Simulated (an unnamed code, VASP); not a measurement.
# CsSnBr3 in two plane-wave programs, part 2 of 2

Aim: how closely do two programs agree when they are given the same cell, functional and k mesh?

VASP 6.6.1 and the unnamed code.

So far: The starting structure; the unnamed code: G0W0 gap, PBE.

### 3. VASP: G0W0 gap, PBE

Level of this step: G0W0 on PBE; plane waves and PAW (Cs_sv_GW, Sn_d_GW, Br_GW) (VASP).

The same cell, functional and mesh now go to VASP, with its own data sets and cutoff.

Lines of VASP's logs that name or quote its potential files are left out.

The input, INCAR:

```
SYSTEM = CsSnBr3
PREC = Accurate
ENCUT = 300
ISMEAR = 0
SIGMA = 0.01
LREAL = .FALSE.
GGA = PE
NBANDS = 456
ALGO = EVGW0
NELMGW = 1
ENCUTGW = 100
NOMEGA = 48
PRECFOCK = Fast
NBANDSGW = 32
LWAVE = .TRUE.
LCHARG = .FALSE.
```

The input, POSCAR:

```
CsSnBr3
1.0
    5.8390056100      0.0000000000      0.0000000000
    0.0000000000      5.8390056100      0.0000000000
    0.0000000000      0.0000000000      5.8390056100
Cs Sn Br
1 1 3
Direct
    0.0000000000      0.0000000000      0.0000000000
    0.5000000000      0.5000000000      0.5000000000
    0.5000000000      0.0000000000      0.5000000000
    0.5000000000      0.5000000000      0.0000000000
    0.0000000000      0.5000000000      0.5000000000
```

The input, KPOINTS:

```
Automatic mesh
0
Gamma
4 4 4
0 0 0
```

Potentials, in the order of the species: Cs_sv_GW, Sn_d_GW and Br_GW (PBE family, release 64).

The run is started by

```console
$ mpirun -np 8 vasp_std
```

Numbers of over 12 decimals in the logs are rounded to 6 here.

The log of the run:

```text
[banner, memory and clock lines left out]
running    8 mpi-ranks, on    1 nodes
 distrk:  each k-point on    8 cores,    1 groups
 distr:  one band on    1 cores,    8 groups

 POSCAR found type information on POSCAR CsSnBr
 POSCAR found :  3 types and       5 ions
|                                                                             |
|           W    W    AA    RRRRR   N    N  II  N    N   GGGG   !!!           |
|           W    W   A  A   R    R  NN   N  II  NN   N  G    G  !!!           |
|           W    W  A    A  R    R  N N  N  II  N N  N  G       !!!           |
|           W WW W  AAAAAA  RRRRR   N  N N  II  N  N N  G  GGG   !            |
|           WW  WW  A    A  R   R   N   NN  II  N   NN  G    G                |
|           W    W  A    A  R    R  N    N  II  N    N   GGGG   !!!           |
|                                                                             |
|     For optimal performance we recommend to set                             |
|       NCORE = 2 up to number-of-cores-per-socket                            |
|     NCORE specifies how many cores store one orbital (NPAR=cpu/NCORE).      |
|     This setting can greatly improve the performance of VASP for DFT.       |
|     The default, NCORE=1 might be grossly inefficient on modern             |
|     multi-core architectures or massively parallel machines. Do your [...]  |
|     Unfortunately you need to use the default for GW and RPA                |
|     calculations (for HF NCORE is supported but not extensively tested      |
|     yet).                                                                   |
|                                                                             |

|                                                                             |
|           W    W    AA    RRRRR   N    N  II  N    N   GGGG   !!!           |
|           W    W   A  A   R    R  NN   N  II  NN   N  G    G  !!!           |
|           W    W  A    A  R    R  N N  N  II  N N  N  G       !!!           |
|           W WW W  AAAAAA  RRRRR   N  N N  II  N  N N  G  GGG   !            |
|           WW  WW  A    A  R   R   N   NN  II  N   NN  G    G                |
|           W    W  A    A  R    R  N    N  II  N    N   GGGG   !!!           |
|                                                                             |
|     The default for ENCUTGWSOFT is different in this version of VASP.       |
|     please manually set ENCUTGWSOFT =100 in the INCAR file.                 |
|                                                                             |

 LDA part: xc-table for (Slater+PW92), standard interpolation
 found WAVECAR, reading the header
 POSCAR, INCAR and KPOINTS ok, starting setup
 FFT: planning ... GRIDC
 FFT: planning ... GRID_SOFT
 FFT: planning ... GRID
 reading WAVECAR
 the WAVECAR file was read successfully
 initial charge from wavefunction

 The Fermi energy was updated, please check that it is located mid-gap
 values below the HOMO (VB) or above the LUMO (CB) will cause erroneous energies
 E-fermi :   2.4027

 calculate exact exchange contribution
 the WAVEDER file was read successfully
|                                                                             |
|           W    W    AA    RRRRR   N    N  II  N    N   GGGG   !!!           |
|           W    W   A  A   R    R  NN   N  II  NN   N  G    G  !!!           |
|           W    W  A    A  R    R  N N  N  II  N N  N  G       !!!           |
|           W WW W  AAAAAA  RRRRR   N  N N  II  N  N N  G  GGG   !            |
|           WW  WW  A    A  R   R   N   NN  II  N   NN  G    G                |
|           W    W  A    A  R    R  N    N  II  N    N   GGGG   !!!           |
|                                                                             |
|     Automatic setting of frequency mesh for GW failed. Frequency mesh       |
|     properly not suitable for determining QP energies. Consider             |
|     increasing number of kpoints.                                           |
|                                                                             |

energies w=
    0.000    0.000    0.337    0.000    0.672    0.000    1.004    0.000
    1.333    0.000    1.656    0.000    1.974    0.000    2.287    0.000
    2.594    0.000    2.894    0.000    3.190    0.000    3.480    0.000
    3.767    0.000    4.050    0.000    4.331    0.000    4.610    0.000
    4.890    0.000    5.170    0.000    5.452    0.000    5.738    0.000
    6.030    0.000    6.328    0.000    6.635    0.000    6.952    0.000
    7.283    0.000    7.630    0.000    7.995    0.000    8.384    0.000
    8.800    0.000    9.248    0.000    9.736    0.000   10.272    0.000
   10.865    0.000   11.529    0.000   12.281    0.000   13.141    0.000
   14.143    0.000   15.324    0.000   16.743    0.000   18.484    0.000
   20.673    0.000   23.510    0.000   27.335    0.000   32.763    0.000
   41.053    0.000   55.231    0.000   84.877    0.000  184.880    0.000
 responsefunction array rank=     472
 LDA part: xc-table for (Slater+PW92), standard interpolation

 allocating   6 responsefunctions rank=   472
 shmem allocating  48 responsefunctions rank=   472
 response function shared by NCSHMEM nodes    1
 Doing            6  frequencies on each core in blocks of           48
NQ=   1    0.0000    0.0000    0.0000,
|.........|.........|.........|.........|.........|.........|.........|.........
 performed       1513000 updates of chi_q(r,r)
 total number of BLAS operations       2574.03 Gflops
NQ=   2    0.2500    0.0000    0.0000,
|.........|.........|.........|.........|.........|.........|.........|.........
 performed       3960000 updates of chi_q(r,r)
 total number of BLAS operations       6469.39 Gflops
NQ=   3    0.5000    0.0000    0.0000,
|.........|.........|.........|.........|.........|.........|.........|.........
 performed       5911000 updates of chi_q(r,r)
 total number of BLAS operations       9860.06 Gflops
NQ=   4    0.2500    0.2500    0.0000,
|.........|.........|.........|.........|.........|.........|.........|.........
 performed       8767000 updates of chi_q(r,r)
 total number of BLAS operations      14674.45 Gflops
NQ=   5    0.5000    0.2500    0.0000,
|.........|.........|.........|.........|.........|.........|.........|.........
 performed      11623000 updates of chi_q(r,r)
 total number of BLAS operations      19220.00 Gflops
NQ=   6    0.5000    0.5000    0.0000,
|.........|.........|.........|.........|.........|.........|.........|.........
 performed      13545000 updates of chi_q(r,r)
 total number of BLAS operations      22588.69 Gflops
NQ=   7    0.2500    0.2500    0.2500,
|.........|.........|.........|.........|.........|.........|.........|.........
 performed      15817000 updates of chi_q(r,r)
 total number of BLAS operations      26156.92 Gflops
NQ=   8    0.5000    0.2500    0.2500,
|.........|.........|.........|.........|.........|.........|.........|.........
 performed      18498000 updates of chi_q(r,r)
 total number of BLAS operations      30462.17 Gflops
NQ=   9    0.5000    0.5000    0.2500,
|.........|.........|.........|.........|.........|.........|.........|.........
 performed      20887000 updates of chi_q(r,r)
 total number of BLAS operations      34437.08 Gflops
NQ=  10    0.5000    0.5000    0.5000,
|.........|.........|.........|.........|.........|.........|.........|.........
 performed      22400000 updates of chi_q(r,r)
 total number of BLAS operations      36697.45 Gflops
 resolving degeneracies of screened two electron integrals

 calculate QP shifts <psi_nk| G(iteration)W_0 |psi_nk>: iteration 1
 writing wavefunctions
 entering main loop
```

Parts of OUTCAR (step 3):

```text
ion  position               nearest neighbor table
   1  0.000  0.000  0.000-
   2  0.500  0.500  0.500-   3 2.92   4 2.92   5 2.92   4 2.92   3 2.92   5 2.92
   3  0.500  0.000  0.500-   2 2.92   2 2.92
   4  0.500  0.500  0.000-   2 2.92   2 2.92
   5  0.000  0.500  0.500-   2 2.92   2 2.92

  LATTYP: Found a simple cubic cell.
 ALAT       =     5.8390056100

 Subroutine GETGRP returns: Found 48 space group operations
 (whereof 48 operations were pure point group operations)

The static configuration has the point symmetry O_h .

 Found     10 irreducible k-points:

   k-points           NKPTS =     10   k-points in BZ     NKDIM =     64   number of bands    NBANDS=    456

   dimension x,y,z NGX =    36 NGY =   36 NGZ =   36
   dimension x,y,z NGXF=    72 NGYF=   72 NGZF=   72

   ENCUT  =  300.0 eV  22.05 Ry    4.70 a.u.   8.25  8.25  8.25*2*pi/ulx,y,z

   NELECT =      44.0000    total number of electrons

  energy-cutoff  :      300.00
  volume of cell :      199.07
      direct lattice vectors                 reciprocal lattice vectors
     5.839005610  0.000000000  0.000000000     0.171262038  0.000000000  0.000000000
     0.000000000  5.839005610  0.000000000     0.000000000  0.171262038  0.000000000
     0.000000000  0.000000000  5.839005610     0.000000000  0.000000000  0.171262038

 k-points in reciprocal lattice and weights: Automatic mesh
   0.00000000  0.00000000  0.00000000       0.016
   0.25000000  0.00000000  0.00000000       0.094
   0.50000000  0.00000000  0.00000000       0.047
   0.25000000  0.25000000  0.00000000       0.188
   0.50000000  0.25000000  0.00000000       0.188
   0.50000000  0.50000000  0.00000000       0.047
   0.25000000  0.25000000  0.25000000       0.125
   0.50000000  0.25000000  0.25000000       0.188
   0.50000000  0.50000000  0.25000000       0.094
   0.50000000  0.50000000  0.50000000       0.016

 E-fermi :   2.4027

 QP shifts <psi_nk| G(iteration)W_0 |psi_nk>: iteration 1
 for sc-GW calculations column KS-energies equals QP-energies in previous step
 and V_xc(KS)=  KS-energies - (<T + V_ion + V_H > + <T+V_H+V_ion>^1  + <V_x>^1)
 k-point   1 :       0.0000    0.0000    0.0000
  band No.  KS-energies  QP-energies   sigma(KS)   V_xc(KS)     V^pw_x(r,r')   Z            occupation Imag(sigma)
    ...
     19      -0.8356      -1.8816     -13.6948     -12.2190     -16.2130       0.7088       2.0000       0.2073
     20      -0.7056      -1.6751     -13.8748     -12.5104     -16.3058       0.7106       2.0000       0.2051
     21      -0.7056      -1.6751     -13.8748     -12.5104     -16.3058       0.7106       2.0000       0.2051
     22      -0.7056      -1.6751     -13.8748     -12.5104     -16.3058       0.7106       2.0000       0.2051
     23       4.4032       4.5773      -5.9450      -6.1622      -2.6306       0.8021       0.0000      -0.1122
     24       5.4480       5.7596      -5.9621      -6.3511      -2.7000       0.8009       0.0000      -0.1163
     25       5.4480       5.7596      -5.9621      -6.3511      -2.7000       0.8009       0.0000      -0.1163
     26       6.0986       6.4896      -6.8145      -7.3114      -3.3146       0.7869       0.0000      -0.1260
    ...

 k-point   2 :       0.2500    0.0000    0.0000
  band No.  KS-energies  QP-energies   sigma(KS)   V_xc(KS)     V^pw_x(r,r')   Z            occupation Imag(sigma)
    ...
     19      -0.9043      -1.9558     -13.5323     -12.0482     -16.0440       0.7086       2.0000       0.2079
     20      -0.7715      -1.7602     -13.7793     -12.3866     -16.2324       0.7099       2.0000       0.2063
     21      -0.7715      -1.7602     -13.7793     -12.3866     -16.2324       0.7099       2.0000       0.2063
     22      -0.6018      -1.4529     -13.6294     -12.4420     -15.6975       0.7167       2.0000       0.2037
     23       4.9730       5.2127      -6.7632      -7.0670      -3.3816       0.7893       0.0000      -0.1149
     24       5.3725       5.7548     -10.1243     -10.6422      -6.1989       0.7383       0.0000      -0.1587
     25       5.8349       6.1690      -6.1391      -6.5589      -2.8127       0.7958       0.0000      -0.1193
     26       5.9016       6.2832      -6.2802      -6.7600      -2.9810       0.7954       0.0000      -0.1165
    ...

 k-point   3 :       0.5000    0.0000    0.0000
  band No.  KS-energies  QP-energies   sigma(KS)   V_xc(KS)     V^pw_x(r,r')   Z            occupation Imag(sigma)
    ...
     19      -0.9696      -2.0247     -13.3868     -11.8948     -15.8954       0.7071       2.0000       0.2088
     20      -0.8220      -1.8274     -13.6856     -12.2681     -16.1576       0.7093       2.0000       0.2073
     21      -0.8220      -1.8274     -13.6856     -12.2681     -16.1576       0.7093       2.0000       0.2073
     22       0.1688      -0.4548     -13.7139     -12.8616     -15.0520       0.7318       2.0000       0.1843
     23       3.6345       3.9470     -10.1170     -10.5339      -6.6346       0.7494       0.0000      -0.0938
     24       5.8404       6.1959      -6.6648      -7.1143      -3.2799       0.7907       0.0000      -0.1163
     25       6.4652       6.6232      -6.2168      -6.4175      -2.7330       0.7878       0.0000      -0.1343
     26       6.4919       6.9904      -6.7123      -7.3433      -3.3639       0.7900       0.0000      -0.1173
    ...

 k-point   4 :       0.2500    0.2500    0.0000
  band No.  KS-energies  QP-energies   sigma(KS)   V_xc(KS)     V^pw_x(r,r')   Z            occupation Imag(sigma)
    ...
     19      -0.8754      -1.8851     -13.6501     -12.2265     -16.1252       0.7092       2.0000       0.2081
     20      -0.8329      -1.8380     -13.7002     -12.2849     -16.1624       0.7102       2.0000       0.2069
     21      -0.6005      -1.5915     -13.9014     -12.5095     -16.3315       0.7120       2.0000       0.2027
     22      -0.4058      -1.1670     -13.4049     -12.3518     -15.1066       0.7228       2.0000       0.1982
     23       5.0042       5.3880     -10.4879     -11.0092      -6.6469       0.7362       0.0000      -0.1462
     24       5.1158       5.4560      -9.4877      -9.9410      -5.7726       0.7505       0.0000      -0.1339
     25       5.5764       5.8760      -7.2442      -7.6288      -3.7178       0.7790       0.0000      -0.1281
     26       6.1661       6.5925      -6.5220      -7.0615      -3.1273       0.7904       0.0000      -0.1223
    ...

[... 4 further parts left out ...]
```

### 4. Differences

Known differences besides the PAW data sets themselves: the two programs' PAW sets differ in cores and partial waves, which matters most in GW; the cutoff is 420 eV in the unnamed code and 300 eV in VASP; VASP leaves aspherical gradient terms in its spheres out (LASPH is not set), the unnamed code keeps them; the unnamed code integrates over frequency by contour deformation, VASP on a grid of NOMEGA points. Total energies have different zeros and are not compared.

Compared:

```csv
quantity,unnamed code,VASP,difference
G0W0 gap on the mesh (eV),1.00,1.12,-0.12
PBE gap under it (eV),0.50,0.50,0.00
```

### 5. What came out

| Property | Result |
| --- | --- |
| difference in G0W0 gap on the mesh (G0W0 gap, PBE) | -0.12 eV |

In words: The difference in G0W0 gap on the mesh is -0.12 eV (G0W0 gap, PBE), within the 0.15 eV picked in this series as the mark of a large difference. Differences of this kind measure data sets and numerical settings, not the functional's error against experiment.

### Correction: the frequency grid was too coarse

The log of VASP's run of step 3 holds a warning that should have been acted on:

```text
 -----------------------------------------------------------------------------
|                                                                             |
|           W    W    AA    RRRRR   N    N  II  N    N   GGGG   !!!           |
|           W    W   A  A   R    R  NN   N  II  NN   N  G    G  !!!           |
|           W    W  A    A  R    R  N N  N  II  N N  N  G       !!!           |
|           W WW W  AAAAAA  RRRRR   N  N N  II  N  N N  G  GGG   !            |
|           WW  WW  A    A  R   R   N   NN  II  N   NN  G    G                |
|           W    W  A    A  R    R  N    N  II  N    N   GGGG   !!!           |
|                                                                             |
|     Automatic setting of frequency mesh for GW failed. Frequency mesh       |
|     properly not suitable for determining QP energies. Consider             |
|     increasing number of kpoints.                                           |
|                                                                             |
 -----------------------------------------------------------------------------
```

The input set NOMEGA = 48 and nothing else about the grid, which reaches 185 eV with a spacing of 0.54 eV near 10 eV. Its first step, 0.34 eV, is too large beside a starting gap of 0.50 eV. The warning suggests more k points, but the grid itself can be refined on the same mesh. A coarse grid also brings a wide broadening, because the default CSHIFT goes as OMEGAMAX/NOMEGA, and that shifts the quasiparticle levels.

The rerun takes more frequencies, sets the end of the grid's dense part (OMEGAMAX), and fixes CSHIFT so that grid and broadening can be tested one at a time. After a fresh ground state and empty bands, the GW step runs with these changes:

```diff
-NOMEGA = 48
+NOMEGA = 384
+MAXMEM = 1400
+OMEGAMAX = 30
+CSHIFT = 0.2
```

MAXMEM only caps each rank's memory. One finer run alone wouldn't show convergence, so it is part of a series:

| run | NOMEGA | OMEGAMAX (eV) | CSHIFT (eV) | spacing near 10 eV (eV) | grid warning | gap (eV) |
| --- | --- | --- | --- | --- | --- | --- |
| first run | 48 | default | default | 0.54 | yes | 1.121 |
| the same again | 48 | default | default | 0.54 | yes | 1.121 |
| test | 192 | 30 | 0.4 | 0.17 | no | 1.100 |
| test | 192 | 30 | 0.2 | 0.17 | no | 1.039 |
| rerun | 384 | 30 | 0.2 | 0.15 | no | 1.037 |
| test | 384 | 30 | 0.1 | 0.15 | no | 1.010 |

Doubling the grid from 192 to 384 points moves the gap by 2 meV, and the warning is gone. By the logs the larger grid is hardly any finer near 10 eV, so it doesn't test the spacing there. Halving the broadening from 0.4 to 0.2 eV moves it by 61 meV, and halving it again by 27 meV. Apart from that spacing, that leaves about 0.06 eV of doubt from the frequency integration. The first run was on 8 MPI ranks of AMD EPYC 7R43 (Zen 3), shared host. The new runs used another build of VASP 6.6.1, on 12 MPI ranks of AMD EPYC (Zen 5) in a virtual machine, shared host.

The quasiparticle gap on this mesh is 1.04 eV, not 1.12 eV: the first grid put it 0.08 eV (8 %) too high. The GW correction to the starting gap is +0.54 eV in place of +0.62 eV. Anything else that rests on VASP's first quasiparticle levels still carries the first grid's error. The reruns keep the bands, response cutoff and k mesh of the first, so they say nothing about convergence in those.

Beside the unnamed code, whose run is unchanged:

| quantity (eV) | unnamed code | VASP, first | VASP, rerun | difference, first | difference, rerun |
| --- | --- | --- | --- | --- | --- |
| G0W0 gap | 1.00 | 1.12 | 1.04 | -0.12 | -0.03 |

The two programs' G0W0 gaps were 0.12 eV apart, and now are 0.03 eV apart. Most of the first difference came from VASP's frequency grid.

[Lines on the potential files, build, host, timing and source positions are cut from VASP's logs without a mark.]

[Logs are printed without paths, hosts, clocks, repeated set-up lines and the standing remarks that a program may print on its own settings, such as how far it seeks lower states.]

[Hosts, paths, dates, database ids (printed as entryN), source tags and the programs' standing remarks are cut or masked in the printed files.]
